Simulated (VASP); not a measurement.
# SbP in VASP: further runs

Runs on SbP. Level: PBE. Tasks: density of states, vibrations by perturbation theory.

Program: VASP 6.6.1. These are calculated values, not measurements. Logs are shortened: lines on timing, memory, paths and dates and some standing lists are left out, and cuts for length are marked.

## Step 1: The cell of the first run

The cell holds a sheet with vacuum, 2 atoms: a = 3.733 Å, b = 3.733 Å, c = 26.837 Å, α = 90.00°, β = 90.00°, γ = 120.00°.

## Step 2: Density of states, PBE

File POSCAR:

```
SbP
1.0
    3.7334153493     -0.0000000029      0.0000000000
   -1.8667076721      3.2332325368      0.0000000000
    0.0000000000      0.0000000000     26.8369017600
Sb P
1 1
Direct
    0.6666666667      0.3333333333      0.3248009277
    0.3333333333      0.6666666667      0.2713930795
```

File INCAR.step1:

```
PREC = Accurate
ENCUT = 520
EDIFF = 1E-6
ISMEAR = 0
SIGMA = 0.02
LREAL = False
LASPH = True
NELM = 80
ALGO = Normal
ISIF = 2
LWAVE = False
LCHARG = True
LDIPOL = True
IDIPOL = 3
DIPOL = 0.5 0.5 0.298
GGA = PE
NBANDS = 12
```

File KPOINTS.step1:

```
regular mesh
0
Gamma
  12 12 1
```

File INCAR.step2:

```
PREC = Accurate
ENCUT = 520
EDIFF = 1E-6
ISMEAR = -5
SIGMA = 0.02
LREAL = False
LASPH = True
NELM = 80
ALGO = Normal
ISIF = 2
LWAVE = False
LCHARG = False
LDIPOL = True
IDIPOL = 3
DIPOL = 0.5 0.5 0.298
GGA = PE
LORBIT = 11
NEDOS = 2001
ICHARG = 11
```

File KPOINTS.step2:

```
regular mesh
0
Gamma
  18 18 1
```

Potentials or basis: VASP PAW PBE potentials, release 64 (Sb, P).

The run is started by

```
$ cat potpaw_PBE.64/Sb/POTCAR potpaw_PBE.64/P/POTCAR > POTCAR
$ cp INCAR.step1 INCAR
$ cp KPOINTS.step1 KPOINTS
$ mpirun -np 1 vasp_std > vasp.out
$ cp INCAR.step2 INCAR
$ cp KPOINTS.step2 KPOINTS
$ mpirun -np 1 vasp_std > vasp.out
```

OUTCAR:

```text
PREC = Accurate
   ENCUT = 520
   EDIFF = 1E-6
   ISMEAR = -5
   LREAL = False
   LASPH = True
   NELM = 80
   ISIF = 2
   GGA = PE
   LORBIT = 11
   ICHARG = 11

 ion  position               nearest neighbor table
   1  0.667  0.333  0.325-   2 2.59   2 2.59   2 2.59
   2  0.333  0.667  0.271-   1 2.59   1 2.59   1 2.59

  LATTYP: Found a hexagonal cell.
 ALAT       =     3.7334153493
 C/A-ratio  =     7.1882979120

  Lattice vectors:

 A1 = (   3.7334153493,  -0.0000000029,   0.0000000000)
 A2 = (  -1.8667076721,   3.2332325368,   0.0000000000)
 A3 = (   0.0000000000,   0.0000000000,  26.8369017600)

Analysis of symmetry for initial positions (statically):
=====================================================================
 Subroutine PRICEL returns:
 Original cell was already a primitive cell.

 Routine SETGRP: Setting up the symmetry group for a
 hexagonal supercell.

 Subroutine GETGRP returns: Found  6 space group operations
 (whereof  6 operations were pure point group operations)
 out of a pool of 24 trial point group operations.

The static configuration has the point symmetry C_3v.

Analysis of symmetry for dynamics (positions and initial velocities):
=====================================================================
 Subroutine PRICEL returns:
 Original cell was already a primitive cell.

 Routine SETGRP: Setting up the symmetry group for a
 hexagonal supercell.

 Subroutine GETGRP returns: Found  6 space group operations
 (whereof  6 operations were pure point group operations)
 out of a pool of 24 trial point group operations.

The dynamic configuration has the point symmetry C_3v.

 Subroutine INISYM returns: Found  6 space group operations
 (whereof  6 operations are pure point group operations),
 and found     1 'primitive' translations

----------------------------------------------------------------------------------------

                                     Primitive cell

  volume of cell :     323.9482

  direct lattice vectors                    reciprocal lattice vectors
     3.733415349 -0.000000003  0.000000000     0.267851259  0.154643996  0.000000000
    -1.866707672  3.233232537  0.000000000     0.000000000  0.309287992  0.000000000
     0.000000000  0.000000000 26.836901760     0.000000000  0.000000000  0.037262125

  length of vectors
     3.733415349  3.733415349 26.836901760     0.309287992  0.309287992  0.037262125

  position of ions in fractional coordinates (direct lattice)
     0.666666667  0.333333333  0.324800928
     0.333333333  0.666666667  0.271393080

  ion indices of the primitive-cell ions
   primitive index   ion index
                 1           1
                 2           2

----------------------------------------------------------------------------------------

 KPOINTS: regular mesh

Automatic generation of k-mesh.
 Grid dimensions read from file:
 generate k-points for:   18   18    1

 Generating k-lattice:

  Cartesian coordinates                     Fractional coordinates (reciprocal lattice)
     0.014880625  0.008591333  0.000000000     0.055555556 -0.000000000  0.000000000
     0.000000000  0.017182666  0.000000000    -0.000000000  0.055555556  0.000000000
     0.000000000  0.000000000  0.037262125     0.000000000  0.000000000  1.000000000

  Length of vectors
     0.017182666  0.017182666  0.037262125

  Shift w.r.t. Gamma in fractional coordinates (k-lattice)
     0.000000000  0.000000000  0.000000000

 TETIRR: Found    169 inequivalent tetrahedra from     1944

 Subroutine IBZKPT returns following result:
 ===========================================

 Found     37 irreducible k-points:

 Following reciprocal coordinates:
            Coordinates               Weight
  0.000000  0.000000  0.000000      1.000000
  0.055556 -0.000000  0.000000      6.000000
  0.111111 -0.000000  0.000000      6.000000
  0.166667  0.000000  0.000000      6.000000
  0.222222  0.000000  0.000000      6.000000
  0.277778 -0.000000  0.000000      6.000000
[... 16 lines left out ...]
  0.333333  0.111111  0.000000     12.000000
  0.388889  0.111111  0.000000     12.000000
 [... further k-points ...]
   k-points           NKPTS =     37   k-points in BZ     NKDIM =     37   number of bands    NBANDS=      9
   number of dos      NEDOS =   2001   number of ions     NIONS =      2
   total plane-waves  NPLWV = 156800
   dimension x,y,z NGX =    28 NGY =   28 NGZ =  200
   dimension x,y,z NGXF=    56 NGYF=   56 NGZF=  400
   ions per type =               1   1
   NGX,Y,Z   is equivalent  to a cutoff of  12.47, 12.47, 12.39 a.u.
   NGXF,Y,Z  is equivalent  to a cutoff of  24.94, 24.94, 24.78 a.u.
 SYSTEM =  unknown system
   PREC   = accura    normal or accurate (medium, high low for compatibility)
   ISTART =      0    job   : 0-new  1-cont  2-samecut
   ICHARG =     11    charge: 1-file 2-atom 10-const
   ISPIN  =      1    spin polarized calculation?
   LNONCOLLINEAR =      F non collinear calculations
   LSORBIT =      F    spin-orbit coupling
   LASPH  =      T    aspherical Exc in radial PAW
   ENCUT  =  520.0 eV  38.22 Ry    6.18 a.u.   6.94  6.94 49.90*2*pi/ulx,y,z
   NELM   =     80;   NELMIN=  2; NELMDL=  0     # of ELM steps
   EDIFF  = 0.1E-05   stopping-criterion for ELM
   LREAL  =      F    real-space projection
   EDIFFG = 0.1E-04   stopping-criterion for IOM
   NSW    =      0    number of steps for IOM
   IBRION =     -1    ionic relax: 0-MD 1-quasi-New 2-CG
   NFREE  =      0    steps in history (QN), initial steepest desc. (CG)
   ISIF   =      2    stress and relaxation
   ISYM   =      2    0-nonsym 1-usesym 2-fastsym
   POTIM  = 0.5000    time-step for ionic-motion
   TEBEG  =    0.0;   TEEND  =   0.0 temperature during run
   PSTRESS=    0.0 pullay stress
   NELECT =      10.0000    total number of electrons
   NUPDOWN=      -1.0000    fix difference up-down
   EMIN   =  10.00;   EMAX   =-10.00  energy-range for DOS
   EFERMI =   0.00;   METHOD = LEGACY
   ISMEAR =    -5;   SIGMA  =   0.02  broadening in eV -4-tet -1-fermi 0-gaus
   EFERMI_NEDOS =   21; number of points for ismear=-14 and -15
   IALGO  =     38    algorithm
   IMIX   =      4    mixing-type and parameters
     AMIX     =   0.40;   BMIX     =  1.00
     AMIX_MAG =   1.60;   BMIX_MAG =  1.00
  volume/ion in A,a.u.               =     161.97      1093.06
  Fermi-wavevector in a.u.,A,eV,Ry     =   0.513550  0.970469  3.588317  0.263734
  Thomas-Fermi vector in A             =   1.528077
   LORBIT       =     11    0 simple, 1 ext, 2 COOP (PROOUT), +10 PAW based schemes
   GGA     = PE    functional components
   LHFCALC =     F    Hartree Fock is set to
   AEXX    =    0.0000 exact exchange contribution
   IVDW    =     0    specifies the selected vdW correction
   LEPSILON=     F    determine dielectric tensor
   LRPA    =     F    only Hartree local field effects (RPA)
 non-spin polarized calculation
 Fermi weights with tetrahedron method with Bloechl corrections
  energy-cutoff  :      520.00
  volume of cell :      323.95
 maximum number of plane-waves:      8762
 NGX is ok and might be reduce to    28

 number of electron      10.0000001 magnetization

 dipolmoment           0.000000      0.000000     -0.051231 electrons x Angstroem

 Free energy of the ion-electron system (eV)
  ---------------------------------------------------
  ext. energy  EPLUGINS =         0.00000000
  ---------------------------------------------------
  free energy    TOTEN  =        -9.23410927 eV

  energy without entropy =       -9.23410927  energy(sigma->0) =       -9.23410927

 E-fermi :  -3.8671     XC(G=0):  -1.9816

 val. band max:       -3.8717687992   @ k =   0.0000   0.0000   0.0000
 cond. band min:      -2.1212515879   @ k =   0.3333   0.0000   0.0000
 fundamental gap:      1.7505172114
 Fermi energy:        -3.8670516130

 k-point     1 :       0.0000    0.0000    0.0000
  band No.  band energies     occupation
      1     -16.0787      2.00000
      2      -9.9657      2.00000
      3      -4.1734      2.00000
      4      -3.8718      2.00000
      5      -3.8718      2.00000
      6      -1.5478      0.00000
      7      -0.1782      0.00000
      8      -0.1782      0.00000
      9       0.8938      0.00000

 k-point     2 :       0.0556   -0.0000    0.0000
  band No.  band energies     occupation
      1     -16.0393      2.00000
      2      -9.9537      2.00000
      3      -4.2398      2.00000
      4      -4.1542      2.00000
      5      -3.9522      2.00000
      6      -1.2684      0.00000
      7      -0.2636      0.00000
      8      -0.0929      0.00000
      9       0.9453      0.00000

 k-point     3 :       0.1111   -0.0000    0.0000
  band No.  band energies     occupation
      1     -15.9217      2.00000
      2      -9.9259      2.00000
      3      -4.9933      2.00000
      4      -4.1628      2.00000
      5      -4.1022      2.00000
      6      -1.0692      0.00000
      7      -0.1761      0.00000
      8       0.1204      0.00000
      9       1.1041      0.00000
[... 229 lines left out ...]
 k-point    23 :       0.3333    0.1111    0.0000
  band No.  band energies     occupation
      1     -14.2036      2.00000
      2     -11.1305      2.00000
      3      -6.9761      2.00000
      4      -6.0218      2.00000
      5      -4.5431      2.00000
      6      -1.5116      0.00000
      7      -0.1684      0.00000
      8       0.3159      0.00000
      9       2.5104      0.00000

 k-point    24 :       0.3889    0.1111    0.0000
  band No.  band energies     occupation
      1     -13.8195      2.00000
      2     -11.5893      2.00000
      3      -6.9414      2.00000
      4      -5.9743      2.00000
      5      -4.8767      2.00000
      6      -1.4285      0.00000
      7      -0.3793      0.00000
      8       0.3325      0.00000
      9       2.3669      0.00000

 [... further k-points ...]

------------------------ aborting loop because EDIFF is reached ----------------------------------------

 vacuum level on the upper side and lower side of the slab       (xc-potential included)        -0.383         0.370

  FORCE on cell =-STRESS in cart. coord.  units (eV):
  Direction    XX          YY          ZZ          XY          YZ          ZX
  --------------------------------------------------------------------------------------
  -------------------------------------------------------------------------------------
  Total        0.0057577      0.0057577      0.0645396      0.0000000      0.0000000     -0.0000000
  in kB        0.0284765      0.0284765      0.3191989      0.0000000      0.0000000     -0.0000000
  external PRESSURE =       0.1253840 kB  Pullay stress =       0.0000000 kB

 VOLUME and BASIS-vectors are now :
 -----------------------------------------------------------------------------
  energy-cutoff  :      520.00
  volume of cell :      323.95
      direct lattice vectors                 reciprocal lattice vectors
     3.733415349 -0.000000003  0.000000000     0.267851259  0.154643996  0.000000000
    -1.866707672  3.233232537  0.000000000     0.000000000  0.309287992  0.000000000
     0.000000000  0.000000000 26.836901760     0.000000000  0.000000000  0.037262125

 POSITION                                       TOTAL-FORCE (eV/Angst)
 -----------------------------------------------------------------------------------
      1.86671      1.07774      8.71665        -0.000000     -0.000000      0.048544
      0.00000      2.15549      7.28335         0.000000      0.000000     -0.048544
 -----------------------------------------------------------------------------------
    total drift:                                0.000047     -0.000027      0.000203

  FREE ENERGIE OF THE ION-ELECTRON SYSTEM (eV)
  ---------------------------------------------------
  free  energy   TOTEN  =        -9.2341092703 eV

  energy  without entropy=       -9.2341092703  energy(sigma->0) =       -9.23410927

 vacuum level on the upper side and lower side of the slab         1.350         2.118

 total charge

# of ion       s       p       d       tot
------------------------------------------
    1        1.200   1.158   0.044   2.402
    2        1.110   1.330   0.000   2.440
--------------------------------------------------
tot          2.310   2.488   0.044   4.842
```

Wall time 2.5 min (1 thread of AMD EPYC 7R13 (Zen 3), shared host); peak memory 0.4 GiB.

What came out:

* Valence electrons inside the program's atomic spheres: Sb 2.40; P 2.44

Caveat: spin-orbit coupling is left out, which moves the levels of the heavy elements.

(Continued in part 2 of 2.)
